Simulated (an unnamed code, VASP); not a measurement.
**SiTe2: VASP beside the unnamed code**

One calculation is typed for both programs; each brings its own data sets. How far apart do they land? The cell is taken from a series of runs on this material, whose earlier steps may have relaxed, scaled, displaced or heated it; both programs get it as it stands.

Method: plane waves, with VASP 6.6.1 beside it; PBEsol, in the unnamed code.

## (1) Set-up

The cell holds 3 atoms: 1 Si and 2 Te. Its edges and angles: a = 3.814 Å, b = 3.758 Å, c = 30.424 Å, α = 90.0°, β = 90.0°, γ = 120.5°. Vacuum lies along c.

Structure file:

```cif
data_structure
_symmetry_space_group_name_H-M 'P 1'
_symmetry_Int_Tables_number 1
_cell_length_a 3.8144
_cell_length_b 3.7584
_cell_length_c 30.4240
_cell_angle_alpha 90.000
_cell_angle_beta 90.000
_cell_angle_gamma 120.494
_cell_volume 375.84
loop_
_atom_site_label
_atom_site_type_symbol
_atom_site_fract_x
_atom_site_fract_y
_atom_site_fract_z
_atom_site_occupancy
Si1 Si 0.00000 0.00000 0.32869 1
Te2 Te 0.33515 0.67029 0.38150 1
Te3 Te 0.66485 0.32971 0.27587 1
```

## (2) VASP: zone-centre phonons, PBEsol

Second derivatives magnify differences that forces hide, and they need a tight electronic threshold.

Lines of VASP's logs that name or quote its potential files are left out.

File INCAR:

```
SYSTEM = SiTe2
PREC = Accurate
ENCUT = 500
EDIFF = 1E-08
NELM = 120
ISMEAR = 1
SIGMA = 0.2
LREAL = .FALSE.
ALGO = Normal
GGA = PS
NBANDS = 14
LORBIT = 11
LWAVE = .FALSE.
LCHARG = .FALSE.
ISIF = 2
LDIPOL = .TRUE.
IDIPOL = 3
DIPOL = 0.5 0.5 0.329
LVHAR = .TRUE.
IBRION = 8
LASPH = .TRUE.
GGA_COMPAT = .FALSE.
NELMDL = -8
KPAR = 2
```

File POSCAR:

```
SiTe2
1.0
    3.8143980082      0.0000000000      0.0000000000
   -1.9071990041      3.2385937012      0.0000000000
    0.0000000000      0.0000000000     30.4240000000
Si Te
1 2
Direct
    0.0000000000      0.0000000000      0.3286878780
    0.3351465977      0.6702931954      0.3815029068
    0.6648534023      0.3297068046      0.2758728492
```

File KPOINTS:

```
Automatic mesh
0
Gamma
15 15 1
0 0 0
```

PAW data sets: Si and Te (PBE family, release 64).

Launch:

```console
> mpirun -np 2 vasp_std
```

Numbers of over 12 decimals in the logs are rounded to 6 here.

What it wrote:

```text
[banner, memory and clock lines left out]
running    2 mpi-ranks, on    1 nodes
 distrk:  each k-point on    1 cores,    2 groups
 distr:  one band on    1 cores,    1 groups

 POSCAR found type information on POSCAR SiTe
 POSCAR found :  2 types and       3 ions
|                                                                             |
|               ----> ADVICE to this user running VASP <----                  |
|                                                                             |
|     You enforced a specific xc type in the INCAR file but a different       |
|     [... a line on the potential file left out ...]
|     I HOPE YOU KNOW WHAT YOU ARE DOING!                                     |
|                                                                             |

 LDA part: xc-table for (Slater+PW92), standard interpolation
 POSCAR, INCAR and KPOINTS ok, starting setup
 FFT: planning ... GRIDC
 FFT: planning ... GRID_SOFT
 FFT: planning ... GRID
 WAVECAR not read
 entering main loop
       N       E                     dE             d eps       ncg     rms          rms(c)
DAV:   1     0.106183153455E+03    0.10618E+03   -0.42629E+03  1792   0.732E+02
DAV:   2    -0.220645167805E+01   -0.10839E+03   -0.10140E+03  3112   0.123E+02
DAV:   3    -0.124571466431E+02   -0.10251E+02   -0.10060E+02  2386   0.482E+01
DAV:   4    -0.127572414902E+02   -0.30009E+00   -0.29913E+00  2394   0.104E+01
DAV:   5    -0.127690926420E+02   -0.11851E-01   -0.11850E-01  2962   0.217E+00
DAV:   6    -0.127692307723E+02   -0.13813E-03   -0.13813E-03  2596   0.202E-01
DAV:   7    -0.127692364217E+02   -0.56493E-05   -0.56494E-05  2960   0.361E-02
DAV:   8    -0.127692365369E+02   -0.11524E-06   -0.11487E-06  2690   0.403E-03    0.928E+00
DAV:   9    -0.126853500945E+02    0.83886E-01   -0.64878E-02  2392   0.169E+00    0.510E+00
DAV:  10    -0.126550454273E+02    0.30305E-01   -0.64204E-02  2422   0.144E+00    0.438E-01
DAV:  11    -0.126547731651E+02    0.27226E-03   -0.69547E-03  2362   0.520E-01    0.307E-01
DAV:  12    -0.126546676479E+02    0.10552E-03   -0.71300E-04  2836   0.159E-01    0.156E-01
DAV:  13    -0.126543990845E+02    0.26856E-03   -0.53356E-04  2368   0.128E-01    0.134E-01
DAV:  14    -0.126545007704E+02   -0.10169E-03   -0.62487E-05  2218   0.498E-02    0.347E-02
[...]
DAV:  22    -0.126548254981E+02   -0.54555E-05   -0.12899E-07  2224   0.108E-03    0.484E-04
DAV:  23    -0.126548268523E+02   -0.13543E-05   -0.20670E-08  2248   0.474E-04    0.306E-04
DAV:  24    -0.126548285356E+02   -0.16833E-05   -0.23487E-08  2164   0.419E-04    0.206E-04
DAV:  25    -0.126548289445E+02   -0.40888E-06   -0.62580E-10  1898   0.125E-04    0.142E-04
DAV:  26    -0.126548293161E+02   -0.37158E-06   -0.28161E-09  1750   0.165E-04    0.102E-04
DAV:  27    -0.126548293961E+02   -0.79986E-07    0.29686E-10  1766   0.706E-05    0.500E-05
DAV:  28    -0.126548294117E+02   -0.15666E-07    0.67020E-10  1778   0.316E-05    0.326E-05
DAV:  29    -0.126548294190E+02   -0.72879E-08    0.73444E-10  1544   0.233E-05
   1 F= -.12654829E+02 E0= -.12654787E+02  d E =-.126323E-03
 Linear response reoptimize wavefunctions to high precision
DAV:   1    -0.126548294198E+02   -0.78353E-09    0.76342E-10  1790   0.102E-05
DAV:   2    -0.126548294198E+02    0.68212E-11    0.77079E-10  1802   0.503E-06
 Linear response DOF=           6
 Linear response progress:
  Degree of freedom:   1/  6
       N       E                     dE             d eps       ncg     rms          rms(c)
RMM:   1    -0.191098060424E-01   -0.19110E-01    0.13492E-02  4389   0.846E-01
RMM:   2    -0.165574781623E-01    0.25523E-02   -0.14522E-03  2897   0.215E-01    0.971E-02
RMM:   3    -0.165882943494E-01   -0.30816E-04   -0.68062E-05  2900   0.518E-02    0.552E-02
RMM:   4    -0.166523117619E-01   -0.64017E-04   -0.24316E-05  2906   0.265E-02    0.506E-03
RMM:   5    -0.166432325687E-01    0.90792E-05   -0.11816E-06  3112   0.675E-03    0.219E-03
RMM:   6    -0.166350876878E-01    0.81449E-05   -0.18739E-07  3130   0.220E-03    0.790E-04
RMM:   7    -0.166359307245E-01   -0.84304E-06   -0.15069E-08  3087   0.781E-04    0.272E-04
RMM:   8    -0.166364958415E-01   -0.56512E-06   -0.83163E-10  3205   0.217E-04    0.534E-05
RMM:   9    -0.166365870991E-01   -0.91258E-07    0.23213E-09  2987   0.116E-04    0.369E-05
RMM:  10    -0.166365907498E-01   -0.36507E-08    0.40834E-09  3342   0.309E-05    0.438E-06
 first order change of Fermi-energy   0.18003E-03
 force on displaced ion       1 direction 1 :  -3.919   0.000   0.000
 Linear response progress:
  Degree of freedom:   2/  6
       N       E                     dE             d eps       ncg     rms          rms(c)
RMM:   1    -0.189051687499E-01   -0.18905E-01    0.12646E-02  4432   0.840E-01
RMM:   2    -0.164541207803E-01    0.24510E-02   -0.14246E-03  2883   0.213E-01    0.963E-02
RMM:   3    -0.164810160278E-01   -0.26895E-04   -0.74015E-05  2953   0.525E-02    0.543E-02
RMM:   4    -0.165429873645E-01   -0.61971E-04   -0.28601E-05  3057   0.273E-02    0.872E-03
RMM:   5    -0.165394786505E-01    0.35087E-05   -0.30157E-06  3067   0.821E-03    0.298E-03
RMM:   6    -0.165284191830E-01    0.11059E-04   -0.48228E-07  3134   0.349E-03    0.101E-03
RMM:   7    -0.165266373647E-01    0.17818E-05   -0.37859E-08  3226   0.109E-03    0.446E-04
[...]
RMM:   8    -0.275835516532E-01    0.46434E-06   -0.20494E-07  3236   0.229E-03    0.188E-03
RMM:   9    -0.275989193042E-01   -0.15368E-04   -0.10988E-06  3250   0.367E-03    0.942E-04
RMM:  10    -0.276032923434E-01   -0.43730E-05   -0.11985E-07  3368   0.111E-03    0.707E-04
RMM:  11    -0.276080060732E-01   -0.47137E-05   -0.27822E-07  3271   0.130E-03    0.356E-04
RMM:  12    -0.276080742592E-01   -0.68186E-07   -0.13439E-07  3437   0.470E-04    0.180E-04
RMM:  13    -0.276078989601E-01    0.17530E-06   -0.23492E-07  3366   0.466E-04    0.873E-05
RMM:  14    -0.276077912449E-01    0.10772E-06   -0.15065E-07  3554   0.280E-04    0.329E-05
RMM:  15    -0.276074122224E-01    0.37902E-06   -0.51078E-08  3508   0.216E-04    0.249E-05
RMM:  16    -0.276067643737E-01    0.64785E-06   -0.62816E-08  3547   0.133E-04    0.223E-05
RMM:  17    -0.276066003651E-01    0.16401E-06   -0.44723E-08  3493   0.411E-05    0.903E-06
RMM:  18    -0.276064413042E-01    0.15906E-06   -0.10180E-08  3353   0.220E-05    0.247E-06
RMM:  19    -0.276064221542E-01    0.19150E-07   -0.92631E-09  3041   0.589E-06    0.119E-06
RMM:  20    -0.276064165092E-01    0.56450E-08   -0.58919E-10  2918   0.438E-06    0.132E-06
 first order change of Fermi-energy   0.25626E-01
 force on displaced ion       1 direction 3 :   0.000   0.292  -5.036
 Linear response progress:
  Degree of freedom:   4/  6
       N       E                     dE             d eps       ncg     rms          rms(c)
RMM:   1    -0.414979009819E-01   -0.41498E-01    0.35530E-02  7628   0.105E+00
RMM:   2    -0.410237955284E-01    0.47411E-03   -0.21286E-03  5169   0.285E-01    0.716E-02
RMM:   3    -0.410851480364E-01   -0.61353E-04   -0.13386E-04  5102   0.696E-02    0.514E-02
RMM:   4    -0.411560614187E-01   -0.70913E-04   -0.21095E-05  5307   0.281E-02    0.145E-02
RMM:   5    -0.411810135420E-01   -0.24952E-04   -0.16350E-06  5476   0.898E-03    0.362E-03
RMM:   6    -0.411760437197E-01    0.49698E-05   -0.28138E-07  5568   0.265E-03    0.542E-04
RMM:   7    -0.411750521985E-01    0.99152E-06   -0.26190E-08  5837   0.778E-04    0.247E-04
RMM:   8    -0.411756433178E-01   -0.59112E-06    0.52475E-09  5699   0.327E-04    0.508E-05
RMM:   9    -0.411757029626E-01   -0.59645E-07    0.13683E-09  5900   0.103E-04    0.245E-05
RMM:  10    -0.411756713926E-01    0.31570E-07    0.14968E-09  5680   0.433E-05    0.784E-06
RMM:  11    -0.411756825604E-01   -0.11168E-07   -0.46882E-09  5766   0.199E-05    0.453E-06
RMM:  12    -0.411756975475E-01   -0.14987E-07   -0.29433E-09  5986   0.651E-06    0.926E-07
RMM:  13    -0.411756998803E-01   -0.23327E-08    0.30522E-09  4896   0.320E-06    0.291E-07
 first order change of Fermi-energy  -0.11723E-03
 force on displaced ion       2 direction 1 :  -2.587   0.005   0.000
 Linear response progress:
  Degree of freedom:   5/  6
       N       E                     dE             d eps       ncg     rms          rms(c)
RMM:   1    -0.410787419846E-01   -0.41079E-01    0.33970E-02  4345   0.104E+00
RMM:   2    -0.406193413931E-01    0.45940E-03   -0.20540E-03  2913   0.280E-01    0.710E-02
RMM:   3    -0.406803607224E-01   -0.61019E-04   -0.13119E-04  2896   0.689E-02    0.509E-02
RMM:   4    -0.407491016262E-01   -0.68741E-04   -0.21287E-05  3012   0.278E-02    0.151E-02
RMM:   5    -0.407762360782E-01   -0.27134E-04   -0.28097E-06  3124   0.964E-03    0.392E-03
RMM:   6    -0.407732490178E-01    0.29871E-05   -0.46656E-07  3113   0.324E-03    0.222E-03
RMM:   7    -0.407701158448E-01    0.31332E-05   -0.82669E-08  3150   0.142E-03    0.336E-04
RMM:   8    -0.407700254995E-01    0.90345E-07   -0.84804E-09  3303   0.419E-04    0.165E-04
RMM:   9    -0.407702765688E-01   -0.25107E-06   -0.31168E-09  3260   0.165E-04    0.346E-05
RMM:  10    -0.407702919687E-01   -0.15400E-07    0.14617E-09  3274   0.585E-05    0.110E-05
RMM:  11    -0.407702837595E-01    0.82092E-08    0.10566E-10  3273   0.306E-05    0.658E-06
 first order change of Fermi-energy   0.41207E-02
 force on displaced ion       2 direction 2 :  -0.000  -2.535   0.045
 Linear response progress:
  Degree of freedom:   6/  6
       N       E                     dE             d eps       ncg     rms          rms(c)
RMM:   1    -0.871631240807E-01   -0.87163E-01    0.10851E-01  5156   0.141E+00
RMM:   2    -0.767167085519E-01    0.10446E-01   -0.64670E-03  3200   0.508E-01    0.198E-01
RMM:   3    -0.739551443231E-01    0.27616E-02   -0.70178E-03  3583   0.267E-01    0.155E-01
[... 4 lines left out ...]
RMM:   8    -0.726378477962E-01   -0.86052E-05   -0.50316E-07  3285   0.314E-03    0.198E-03
RMM:   9    -0.727008317855E-01   -0.62984E-04   -0.17596E-06  3219   0.459E-03    0.841E-04
RMM:  10    -0.727167656163E-01   -0.15934E-04   -0.31980E-07  3312   0.167E-03    0.591E-04
RMM:  11    -0.727362349851E-01   -0.19469E-04   -0.10839E-06  3296   0.257E-03    0.313E-04
RMM:  12    -0.727362764674E-01   -0.41482E-07   -0.18814E-07  3408   0.509E-04    0.270E-04
RMM:  13    -0.727378984822E-01   -0.16220E-05   -0.50210E-07  3468   0.103E-03    0.189E-04
RMM:  14    -0.727376201036E-01    0.27838E-06   -0.66775E-07  3511   0.541E-04    0.940E-05
RMM:  15    -0.727357806417E-01    0.18395E-05   -0.36496E-07  3507   0.516E-04    0.899E-05
RMM:  16    -0.727354386075E-01    0.34203E-06   -0.49116E-07  3517   0.118E-04    0.426E-05
RMM:  17    -0.727344455944E-01    0.99301E-06   -0.12629E-07  3491   0.104E-04    0.120E-05
RMM:  18    -0.727342818215E-01    0.16377E-06   -0.16927E-07  3469   0.390E-05    0.848E-06
RMM:  19    -0.727341498288E-01    0.13199E-06   -0.51656E-08  3371   0.229E-05    0.488E-06
RMM:  20    -0.727341352557E-01    0.14573E-07   -0.36300E-08  3285   0.116E-05    0.287E-06
RMM:  21    -0.727341959530E-01   -0.60697E-07   -0.67010E-09  3126   0.767E-06    0.116E-06
RMM:  22    -0.727342425301E-01   -0.46577E-07   -0.96310E-09  2963   0.332E-06    0.118E-06
RMM:  23    -0.727343218385E-01   -0.79308E-07   -0.13398E-09  2992   0.345E-06    0.103E-06
RMM:  24    -0.727343312011E-01   -0.93626E-08   -0.32938E-09  2459   0.195E-06    0.479E-07
 first order change of Fermi-energy   0.10223E+01
 force on displaced ion       2 direction 3 :   0.000   0.062 -10.141
 Linear response finished
```

Parts of OUTCAR (step 2):

```text
ion  position               nearest neighbor table
   1  0.000  0.000  0.329-   3 2.70   2 2.70   3 2.71   3 2.71   2 2.71   2 2.71
   2  0.335  0.670  0.382-   1 2.70   1 2.71   1 2.71
   3  0.665  0.330  0.276-   1 2.70   1 2.71   1 2.71

  LATTYP: Found a base centered orthorhombic cell.
 ALAT       =     3.8143980082
 B/A-ratio  =     1.6980890270
 C/A-ratio  =     7.9760947690

 Subroutine GETGRP returns: Found  4 space group operations
 (whereof  2 operations were pure point group operations)

The static configuration has the point symmetry C_1h.
 The point group associated with its full space group is C_2h.

 Found     64 irreducible k-points:

   k-points           NKPTS =     64   k-points in BZ     NKDIM =     64   number of bands    NBANDS=     14

   dimension x,y,z NGX =    28 NGY =   28 NGZ =  224
   dimension x,y,z NGXF=    56 NGYF=   56 NGZF=  448

   ENCUT  =  500.0 eV  36.75 Ry    6.06 a.u.   6.95  6.85 55.47*2*pi/ulx,y,z

   NELECT =      16.0000    total number of electrons

 k-points in reciprocal lattice and weights: Automatic mesh
   0.00000000  0.00000000  0.00000000       0.004
   0.06666667  0.00000000  0.00000000       0.018
   0.13333333  0.00000000  0.00000000       0.018
   0.20000000 -0.00000000  0.00000000       0.018
   0.26666667  0.00000000  0.00000000       0.018
   0.33333333  0.00000000  0.00000000       0.018
   0.40000000  0.00000000  0.00000000       0.018
   0.46666667  0.00000000  0.00000000       0.018
   0.00000000  0.06666667  0.00000000       0.009
[...]
0.00000000  0.46666667  0.00000000       0.009
   0.06666667  0.46666667  0.00000000       0.009

 dipolmoment           0.000000      0.000000      0.000000 electrons x Angstroem

 average (electrostatic) potential at core
       1 -92.3139       2 -96.5021       3 -96.5021

  Total       -0.7184956     -0.5563481      0.1047339      0.0000000      0.0033607      0.0000000
  in kB       -3.0629220     -2.3716926      0.4464772      0.0000000      0.0143265      0.0000000
  external PRESSURE =      -1.6627125 kB  Pullay stress =       0.0000000 kB

  energy-cutoff  :      500.00
  volume of cell :      375.84
      direct lattice vectors                 reciprocal lattice vectors
     3.814398008  0.000000000  0.000000000     0.262164566  0.154387999  0.000000000
    -1.907199004  3.238593701  0.000000000     0.000000000  0.308775997  0.000000000
     0.000000000  0.000000000 30.424000000     0.000000000  0.000000000  0.032868788

 POSITION                                       TOTAL-FORCE (eV/Angst)
 -----------------------------------------------------------------------------------
      0.00000      0.00000     10.00000         0.000000      0.000000      0.000000
      0.00000      2.17081     11.60684         0.000000      0.000980      0.033730
      1.90720      1.06779      8.39316         0.000000     -0.000980     -0.033730
 -----------------------------------------------------------------------------------
    total drift:                               -0.000000      0.000000     -0.000004

 Eigenvectors and eigenvalues of the dynamical matrix
 ----------------------------------------------------

   1 f  =    8.393800 THz    52.739804 2PiTHz  279.987046 cm-1    34.713954 meV
             X         Y         Z           dx          dy          dz
      0.000000  0.000000 10.000000     0.000000   -0.082558    0.808580
      0.000000  2.170807 11.606844    -0.000000    0.018936   -0.411500
      1.907199  1.067786  8.393156    -0.000000    0.018936   -0.411500

   2 f  =    6.261341 THz    39.341163 2PiTHz  208.855839 cm-1    25.894812 meV
             X         Y         Z           dx          dy          dz
      0.000000  0.000000 10.000000     0.000000   -0.945448   -0.059935
      0.000000  2.170807 11.606844    -0.000000    0.221670    0.046157
      1.907199  1.067786  8.393156    -0.000000    0.221670    0.046157

   3 f  =    6.152499 THz    38.657292 2PiTHz  205.225278 cm-1    25.444680 meV
             X         Y         Z           dx          dy          dz
      0.000000  0.000000 10.000000    -0.949218   -0.000000   -0.000000
      0.000000  2.170807 11.606844     0.222469    0.000000    0.000000
      1.907199  1.067786  8.393156     0.222469    0.000000    0.000000

   4 f  =    4.402677 THz    27.662835 2PiTHz  146.857497 cm-1    18.208001 meV
             X         Y         Z           dx          dy          dz
      0.000000  0.000000 10.000000     0.000000   -0.000000   -0.000000
      0.000000  2.170807 11.606844    -0.000000    0.003621    0.707098
      1.907199  1.067786  8.393156     0.000000   -0.003621   -0.707098

   5 f  =    2.482262 THz    15.596513 2PiTHz   82.799352 cm-1    10.265807 meV
             X         Y         Z           dx          dy          dz
      0.000000  0.000000 10.000000     0.000000   -0.000000   -0.000000
      0.000000  2.170807 11.606844     0.707107    0.000000   -0.000000
      1.907199  1.067786  8.393156    -0.707107   -0.000000   -0.000000

   6 f  =    2.410084 THz    15.143003 2PiTHz   80.391740 cm-1     9.967301 meV
             X         Y         Z           dx          dy          dz
      0.000000  0.000000 10.000000    -0.000000    0.000000    0.000000
      0.000000  2.170807 11.606844     0.000000   -0.707098    0.003621
      1.907199  1.067786  8.393156    -0.000000    0.707098   -0.003621

   7 f/i=    0.001426 THz     0.008959 2PiTHz    0.047562 cm-1     0.005897 meV
             X         Y         Z           dx          dy          dz
      0.000000  0.000000 10.000000    -0.000000   -0.314650    0.000589
      0.000000  2.170807 11.606844    -0.000000   -0.671190    0.001256
      1.907199  1.067786  8.393156    -0.000000   -0.671190    0.001256

   8 f/i=    0.001598 THz     0.010039 2PiTHz    0.053294 cm-1     0.006608 meV
             X         Y         Z           dx          dy          dz
      0.000000  0.000000 10.000000     0.314619   -0.000000    0.000000
      0.000000  2.170807 11.606844     0.671198   -0.000000    0.000000
      1.907199  1.067786  8.393156     0.671198   -0.000000    0.000000

   9 f/i=    2.635938 THz    16.562088 2PiTHz   87.925434 cm-1    10.901359 meV
             X         Y         Z           dx          dy          dz
      0.000000  0.000000 10.000000     0.000000   -0.017554   -0.585325
      0.000000  2.170807 11.606844     0.000000    0.002785   -0.573180
      1.907199  1.067786  8.393156     0.000000    0.002785   -0.573180

 ELASTIC MODULI CONTR FROM IONIC RELAXATION (kBar)
 Direction    XX          YY          ZZ          XY          YZ          ZX
 --------------------------------------------------------------------------------
 XX         -31.6447     -4.9040    -68.1635      0.0000     15.3702      0.0000
 YY          -4.9040    -27.5227    -54.5039      0.0000    -18.2756      0.0000
 ZZ         -68.1635    -54.5039   -218.9697      0.0000     -0.8090      0.0000
 XY           0.0000      0.0000      0.0000     -0.0474      0.0000     -1.9802
 YZ          15.3702    -18.2756     -0.8090      0.0000    -23.4106      0.0000
 ZX           0.0000      0.0000      0.0000     -1.9802      0.0000    -82.7687
 --------------------------------------------------------------------------------

 vacuum level on the upper side and lower side of the slab         2.443         2.443
```

Energies printed during the response cycles are not total energies of the cell. The PAW data sets were made with PBE, which is usual practice but a small mismatch for other functionals.

## A fault in the set-up: the dipole correction in a response run

The input of VASP's phonon run in step 2 combines linear response (IBRION = 8) with the dipole correction (LDIPOL). VASP doesn't warn of that, but in this version the combination can spoil the modes that move atoms along the normal. The modes show it: a free slab can be moved in any direction at no cost, so three of them must be zero, yet only two lie within 10 cm⁻¹ of zero.

The rerun leaves the dipole correction out. Changes to INCAR:

```diff
-LDIPOL = .TRUE.
-IDIPOL = 3
-DIPOL = 0.5 0.5 0.329
-LVHAR = .TRUE.
-KPAR = 2
+KPAR = 8
```

KPAR shares the k points among the ranks. The runs of the test:

| run | LDIPOL |
| --- | --- |
| first run | on |
| rerun | off |
| finite displacements | on |

The modes in cm⁻¹, with imaginary ones negative and each column sorted, so that a row need not be the same vibration throughout:

| no. | first run | rerun | finite displacements |
| --- | --- | --- | --- |
| 1 | -87.9 | -0.2 | -0.1 |
| 2 | -0.1 | -0.1 | 0.0 |
| 3 | 0.0 | 0.0 | 0.0 |
| 4 | 80.4 | 80.4 | 80.3 |
| 5 | 82.8 | 82.8 | 82.8 |
| 6 | 146.9 | 146.8 | 146.8 |
| 7 | 205.2 | 205.2 | 205.1 |
| 8 | 208.9 | 209.0 | 209.0 |
| 9 | 280.0 | 308.7 | 308.8 |

Finite displacements (IBRION = 6) are an independent check, and do work with the dipole correction. Row by row, the rerun and that check differ by at most 0.2 cm⁻¹. Differences are taken before rounding. The first run was on 2 MPI ranks of AMD EPYC 7R43 (Zen 3), shared host. The new runs used another build of VASP 6.6.1, on 8 MPI ranks of AMD EPYC (Zen 3) in a virtual machine, shared host.

Row by row, the first run and the rerun differ most at no. 1 (-87.9 against -0.2 cm⁻¹) and no. 9 (280.0 against 308.7 cm⁻¹). The new values replace the first ones. The other numbers above are still those of the first settings.

(Continued in part 2 of 2.)

[Lines on the potential files, build, host, timing and source positions are cut from VASP's logs without a mark.]

[Logs are printed without paths, hosts, clocks, repeated set-up lines and the standing remarks that a program may print on its own settings, such as how far it seeks lower states.]

[Hosts, paths, dates, database ids (printed as entryN), source tags and the programs' standing remarks are cut or masked in the printed files.]

[VASP runs that did not converge can be left out without a line of their own.]
